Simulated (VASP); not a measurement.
# Ge3B2C3 (P1) in VASP: relaxation of cell and atoms with PBE

Aim: the relaxation of cell and atoms of Ge3B2C3 with PBE.

All numbers are computed with VASP 6.6.1; they aren't measurements. Logs are shortened: lines on timing, memory, paths and dates and some standing lists are left out, and cuts for length are marked.

### Step 1. The structure

The typed cell holds 8 atoms: a = 4.429 Å, b = 4.510 Å, c = 4.557 Å, α = 86.15°, β = 89.61°, γ = 87.91°.

The cell was built by a generator and needn't be a form met in nature.

### Step 2. Relaxation of cell and atoms, PBE

The input, INCAR:

```
PREC = Normal ; ENCUT = 520
EDIFF = 1E-5 ; ISMEAR = 0
SIGMA = 0.15 ; LREAL = Auto
LASPH = True ; NELM = 80
ALGO = Fast ; ISIF = 3
LWAVE = False ; LCHARG = False
GGA = PE ; IBRION = 2
NSW = 110 ; EDIFFG = -0.03
ISYM = 0 ; KPAR = 2
```

The input, KPOINTS:

```
regular mesh
0
Gamma
  5 5 5
```

The input, POSCAR:

```
Ge3B2C3
1.0
    3.0726655000      1.8288954200      2.6131634200
   -3.1303537400      1.7482100400      2.7354940700
   -0.0987197100     -3.6515342400      2.7247423800
Ge B C
3 2 3
Direct
    0.0074509600      0.4801558300      0.4927956200
    0.5173159100      0.9887477200      0.4932925500
    0.4818182900      0.4859051500      0.0342225000
    0.0119394000      0.9664644100      0.9518016000
    0.8342346200      0.7595096100      0.7701640200
    0.2290877200      0.2100724100      0.7824155600
    0.2304955400      0.7587219100      0.1921277600
    0.7609741500      0.2130436400      0.2491197300
```

Potentials or basis: VASP PAW PBE potentials, release 64 (Ge_d, B, C).

Started as:

```bash
$ cat potpaw_PBE.64/Ge_d/POTCAR potpaw_PBE.64/B/POTCAR potpaw_PBE.64/C/POTCAR > POTCAR
$ mpirun -np 2 vasp_std > vasp.out
```

OUTCAR:

```text
PREC = Normal
   ENCUT = 520
   EDIFF = 1E-5
   ISMEAR = 0
   LREAL = Auto
   LASPH = True
   NELM = 80
   ISIF = 3
   GGA = PE
   IBRION = 2
   NSW = 110
   EDIFFG = -0.03
   ISYM = 0

 ion  position               nearest neighbor table
   1  0.007  0.480  0.493-   5 1.98   6 1.98   8 2.04   7 2.07
   2  0.517  0.989  0.493-   8 1.83   5 2.09   6 2.10   7 2.21
   3  0.482  0.486  0.034-   7 1.81   8 1.94   6 2.10   5 2.31
   4  0.012  0.966  0.952-   5 1.53   6 1.64   7 1.68   8 2.10
   5  0.834  0.760  0.770-   4 1.53   1 1.98   2 2.09   3 2.31
   6  0.229  0.210  0.782-   4 1.64   1 1.98   2 2.10   3 2.10
   7  0.230  0.759  0.192-   4 1.68   3 1.81   1 2.07   2 2.21
   8  0.761  0.213  0.249-   2 1.83   3 1.94   1 2.04   4 2.10

IMPORTANT INFORMATION: All symmetrisations will be switched off!
NOSYMM: (Re-)initialisation of all symmetry stuff for point group C_1.

----------------------------------------------------------------------------------------

                                     Primitive cell

  volume of cell :      90.7550

  direct lattice vectors                    reciprocal lattice vectors
     3.072665500  1.828895420  2.613163420     0.162549427  0.091007227  0.127851661
    -3.130353740  1.748210040  2.735494070    -0.160049866  0.095093309  0.121639535
    -0.098719710 -3.651534240  2.724742380     0.004788431 -0.182748998  0.122271556

  length of vectors
     4.428854795  4.509798298  4.557155793     0.225943973  0.222384517  0.219932850

  position of ions in fractional coordinates (direct lattice)
     0.007450960  0.480155830  0.492795620
     0.517315910  0.988747720  0.493292550
     0.481818290  0.485905150  0.034222500
     0.011939400  0.966464410  0.951801600
     0.834234620  0.759509610  0.770164020
     0.229087720  0.210072410  0.782415560
     0.230495540  0.758721910  0.192127760
     0.760974150  0.213043640  0.249119730

  ion indices of the primitive-cell ions
   primitive index   ion index
                 1           1
                 2           2
                 3           3
                 4           4
                 5           5
                 6           6
                 7           7
                 8           8

----------------------------------------------------------------------------------------

 KPOINTS: regular mesh

Automatic generation of k-mesh.
 Grid dimensions read from file:
 generate k-points for:    5    5    5

 Generating k-lattice:

  Cartesian coordinates                     Fractional coordinates (reciprocal lattice)
     0.032509885  0.018201445  0.025570332     0.200000000  0.000000000  0.000000000
    -0.032009973  0.019018662  0.024327907    -0.000000000  0.200000000  0.000000000
     0.000957686 -0.036549800  0.024454311     0.000000000  0.000000000  0.200000000

  Length of vectors
     0.045188795  0.044476903  0.043986570

  Shift w.r.t. Gamma in fractional coordinates (k-lattice)
     0.000000000  0.000000000  0.000000000

 Subroutine IBZKPT returns following result:
 ===========================================

 Found     63 irreducible k-points:

 Following reciprocal coordinates:
            Coordinates               Weight
  0.000000  0.000000  0.000000      1.000000
  0.200000 -0.000000  0.000000      2.000000
  0.400000  0.000000  0.000000      2.000000
  0.000000  0.200000  0.000000      2.000000
  0.200000  0.200000  0.000000      2.000000
  0.400000  0.200000  0.000000      2.000000
[... 16 lines left out ...]
 -0.200000  0.200000  0.200000      2.000000
  0.000000  0.400000  0.200000      2.000000
 [... further k-points ...]
   k-points           NKPTS =     63   k-points in BZ     NKDIM =     63   number of bands    NBANDS=     36
   number of dos      NEDOS =    301   number of ions     NIONS =      8
   total plane-waves  NPLWV =  21952
   dimension x,y,z NGX =    28 NGY =   28 NGZ =   28
   dimension x,y,z NGXF=    56 NGYF=   56 NGZF=   56
   ions per type =               3   2   3
   NGX,Y,Z   is equivalent  to a cutoff of  10.51, 10.32, 10.21 a.u.
   NGXF,Y,Z  is equivalent  to a cutoff of  21.02, 20.64, 20.43 a.u.
 SYSTEM =  unknown system
   PREC   = normal    normal or accurate (medium, high low for compatibility)
   ISTART =      0    job   : 0-new  1-cont  2-samecut
   ICHARG =      2    charge: 1-file 2-atom 10-const
   ISPIN  =      1    spin polarized calculation?
   LNONCOLLINEAR =      F non collinear calculations
   LSORBIT =      F    spin-orbit coupling
   LASPH  =      T    aspherical Exc in radial PAW
   ENCUT  =  520.0 eV  38.22 Ry    6.18 a.u.   8.23  8.39  8.47*2*pi/ulx,y,z
   NELM   =     80;   NELMIN=  2; NELMDL= -5     # of ELM steps
   EDIFF  = 0.1E-04   stopping-criterion for ELM
   LREAL  =      T    real-space projection
   EDIFFG = -.3E-01   stopping-criterion for IOM
   NSW    =    110    number of steps for IOM
   IBRION =      2    ionic relax: 0-MD 1-quasi-New 2-CG
   NFREE  =      1    steps in history (QN), initial steepest desc. (CG)
   ISIF   =      3    stress and relaxation
   ISYM   =      0    0-nonsym 1-usesym 2-fastsym
   POTIM  = 0.5000    time-step for ionic-motion
   TEBEG  =    0.0;   TEEND  =   0.0 temperature during run
   PSTRESS=    0.0 pullay stress
   NELECT =      60.0000    total number of electrons
   NUPDOWN=      -1.0000    fix difference up-down
   EMIN   =  10.00;   EMAX   =-10.00  energy-range for DOS
   EFERMI =   0.00;   METHOD = LEGACY
   ISMEAR =     0;   SIGMA  =   0.15  broadening in eV -4-tet -1-fermi 0-gaus
   EFERMI_NEDOS =   21; number of points for ismear=-14 and -15
   IALGO  =     68    algorithm
   IMIX   =      4    mixing-type and parameters
     AMIX     =   0.40;   BMIX     =  1.00
     AMIX_MAG =   1.60;   BMIX_MAG =  1.00
  volume/ion in A,a.u.               =      11.34        76.56
  Fermi-wavevector in a.u.,A,eV,Ry     =   1.426161  2.695053 27.673349  2.033934
  Thomas-Fermi vector in A             =   2.546467
   LORBIT       =      0    0 simple, 1 ext, 2 COOP (PROOUT), +10 PAW based schemes
   GGA     = PE    functional components
   LHFCALC =     F    Hartree Fock is set to
   AEXX    =    0.0000 exact exchange contribution
   IVDW    =     0    specifies the selected vdW correction
   LEPSILON=     F    determine dielectric tensor
   LRPA    =     F    only Hartree local field effects (RPA)
 conjugate gradient relaxation of ions
 non-spin polarized calculation
 RMM-DIIS sequential band-by-band and
 Gauss-broadening in eV      SIGMA  =   0.15
  energy-cutoff  :      520.00
  volume of cell :       90.75
 maximum number of plane-waves:      2460
   NGX = 17   NGY = 17   NGZ = 17

--------------------------------------- Ionic step        1  -------------------------------------------

 number of electron      59.9999982 magnetization

 Free energy of the ion-electron system (eV)
  ---------------------------------------------------
  entropy T*S    EENTRO =        -0.03671607
  ext. energy  EPLUGINS =         0.00000000
  ---------------------------------------------------
  free energy    TOTEN  =       -47.92866099 eV

  energy without entropy =      -47.89194492  energy(sigma->0) =      -47.91030295

------------------------ aborting loop because EDIFF is reached ----------------------------------------

  FORCE on cell =-STRESS in cart. coord.  units (eV):
  Direction    XX          YY          ZZ          XY          YZ          ZX
  --------------------------------------------------------------------------------------
  -------------------------------------------------------------------------------------
  Total        6.3937039      2.6685882      0.1798583     -0.1833215      1.2198483      0.8159175
  in kB      112.8736508     47.1109222      3.1751965     -3.2363344     21.5350488     14.4041064
  external PRESSURE =      54.3865899 kB  Pullay stress =       0.0000000 kB
[... 107 lines left out ...]
  FREE ENERGIE OF THE ION-ELECTRON SYSTEM (eV)
  ---------------------------------------------------
  free  energy   TOTEN  =       -49.3027240145 eV

  energy  without entropy=      -49.2597294592  energy(sigma->0) =      -49.28122674

[... ionic steps 4 to 11 ...]

--------------------------------------- Ionic step       12  -------------------------------------------

 number of electron      60.0000002 magnetization

------------------------ aborting loop because EDIFF is reached ----------------------------------------

  FORCE on cell =-STRESS in cart. coord.  units (eV):
  Direction    XX          YY          ZZ          XY          YZ          ZX
  --------------------------------------------------------------------------------------
  -------------------------------------------------------------------------------------
  Total        0.1530866      0.2296954      0.0027764     -0.0315399     -0.0449050     -0.0054383
  in kB        2.7507801      4.1273486      0.0498878     -0.5667337     -0.8068880     -0.0977193
  external PRESSURE =       2.3093388 kB  Pullay stress =       0.0000000 kB
[... 69 lines left out ...]
  energy  without entropy=      -49.8038266796  energy(sigma->0) =      -49.82544443

--------------------------------------- Ionic step       14  -------------------------------------------

 number of electron      59.9999998 magnetization

 Free energy of the ion-electron system (eV)
  ---------------------------------------------------
  entropy T*S    EENTRO =        -0.04369642
  ext. energy  EPLUGINS =         0.00000000
  ---------------------------------------------------
  free energy    TOTEN  =       -49.84785825 eV

  energy without entropy =      -49.80416183  energy(sigma->0) =      -49.82601004

 E-fermi :   6.3303     XC(G=0): -11.5666

 val. band max:        6.3298375182   @ k =   0.0000  -0.0000   0.2000
 cond. band min:       6.3363248591   @ k =  -0.4000   0.4000   0.0000
 fundamental gap:      0.0064873409
 Fermi energy:         6.3302915204

 k-point     1 :       0.0000    0.0000    0.0000
  band No.  band energies     occupation
      1     -17.9194      2.00000
      2     -17.8962      2.00000
      3     -17.8849      2.00000
      4     -17.8541      2.00000
      5     -17.8221      2.00000
      6     -17.8080      2.00000
[... 925 lines left out ...]
     35      11.7184      0.00000
     36      12.2160      0.00000

 [... further k-points ...]
[... 5 lines left out ...]
  --------------------------------------------------------------------------------------
  -------------------------------------------------------------------------------------
  Total       -0.0973032      0.0079562     -0.0211182     -0.0894361     -0.0117186      0.0314254
  in kB       -1.7442461      0.1426226     -0.3785619     -1.6032219     -0.2100664      0.5633289
  external PRESSURE =      -0.6600618 kB  Pullay stress =       0.0000000 kB
[... 23 lines left out ...]
  FREE ENERGIE OF THE ION-ELECTRON SYSTEM (eV)
  ---------------------------------------------------
  free  energy   TOTEN  =       -49.8478582533 eV

  energy  without entropy=      -49.8041618296  energy(sigma->0) =      -49.82601004

 reached required accuracy - stopping structural energy minimisation
```

Wall time 12 min (2 MPI ranks of Intel Xeon Platinum 8259CL at 2.50GHz (Skylake/Cascade Lake), shared host); peak memory 0.24 GiB.

Results:

- Free energy: -49.8479 eV
- Relaxed volume: 11.17 Å³/atom
- Relaxed cell: a = 4.500 Å, b = 4.462 Å, c = 4.456 Å, α = 88.11°, β = 88.62°, γ = 88.66°
- Space group after relaxing (to 0.05 Å): R3m (No. 160)
- Energy gained by relaxing: 239.9 meV/atom
- Ionic steps: 14
- Pressure after relaxing: -0.1 GPa
- Largest force after relaxing: 0.029 eV/Å
- Band gap on the k mesh: none (metal or under the smearing width)

Forces in eV/Å, atoms in the order of the input:
```
Ge   0.013  0.025 -0.008
Ge   0.014  0.020  0.012
Ge   0.016 -0.011  0.014
B   -0.008  0.009 -0.009
B   -0.015 -0.023 -0.003
C   -0.007 -0.016  0.004
C   -0.016  0.005 -0.013
C    0.003 -0.009  0.002
```

Step by step:
| step | energy change (eV) | largest force (eV/Å) | pressure (GPa) | volume (Å³) |
| --- | --- | --- | --- | --- |
| 1 | 0.0000 | 5.2812 | 5.44 | 90.75 |
| 2 | -1.2175 | 1.6976 | -8.42 | 95.87 |
| 3 | -1.3741 | 1.3464 | -5.89 | 94.20 |
| 4 | -1.7683 | 1.1904 | 0.80 | 89.39 |
| 5 | -1.7724 | 1.1874 | 1.60 | 88.90 |
| 6 | -1.8815 | 0.4594 | 1.52 | 88.54 |
| 7 | -1.8892 | 0.3898 | 1.46 | 88.61 |
| 8 | -1.9103 | 0.1378 | -0.88 | 89.78 |
| 9 | -1.9106 | 0.1369 | -0.52 | 89.65 |
| 10 | -1.9156 | 0.0641 | -0.31 | 89.35 |
| 11 | -1.9165 | 0.0945 | 0.28 | 89.10 |
| 12 | -1.9184 | 0.0782 | 0.23 | 89.16 |
| 13 | -1.9184 | 0.0786 | 0.21 | 89.17 |
| 14 | -1.9192 | 0.0290 | -0.07 | 89.38 |

Final structure:
```
Ge B C
1.0
     3.14353    1.81350    2.66006
    -3.11914    1.78312    2.64657
    -0.01612   -3.58627    2.64494
Ge B C
3 2 3
Direct
  0.00484 0.47303 0.48666
  0.49669 0.97912 0.48672
  0.49659 0.47361 0.99172
  0.01755 0.99024 0.00348
  0.79713 0.76772 0.78003
  0.23635 0.20953 0.77240
  0.23641 0.75961 0.22294
  0.78775 0.20975 0.22200
```

The «fundamental gap» in VASP's log is the distance between the sampled levels on either side of the Fermi energy, which even a metal has on a finite mesh.

Checking the settings:

There is a warning in the output of the VASP run above:

```
You have a (more or less) 'small supercell' and for smaller cells
it is recommended to use the reciprocal-space projection scheme!
The real-space optimization is not efficient for small cells and it
is also less accurate ...
Therefore, set LREAL=.FALSE. in the INCAR file.
```

LREAL = Auto evaluates the projectors on a real-space grid. That approximation is meant to save time in large cells, and LREAL = .FALSE. avoids its error.

So the calculation was run again with this line in the INCAR, and nothing else changed:

```
LREAL = .FALSE.
```

The warning no longer appears.

|  | first run | second run |
| --- | --- | --- |
| energy per atom, σ → 0 (eV) | -6.2283 | -6.2280 |
| relaxed volume per atom (Å³) | 11.17 | 11.16 |
| relaxed length of the first cell vector (Å) | 4.500 | 4.495 |
| relaxed length of the second cell vector (Å) | 4.462 | 4.460 |
| relaxed length of the third cell vector (Å) | 4.456 | 4.457 |

Here the values hardly move, which could only be known by checking.

Both runs used VASP 6.6.1, the later one in a build with local bug fixes. The second took 11 min on one core of an Intel Xeon 6975P-C, on a shared host.
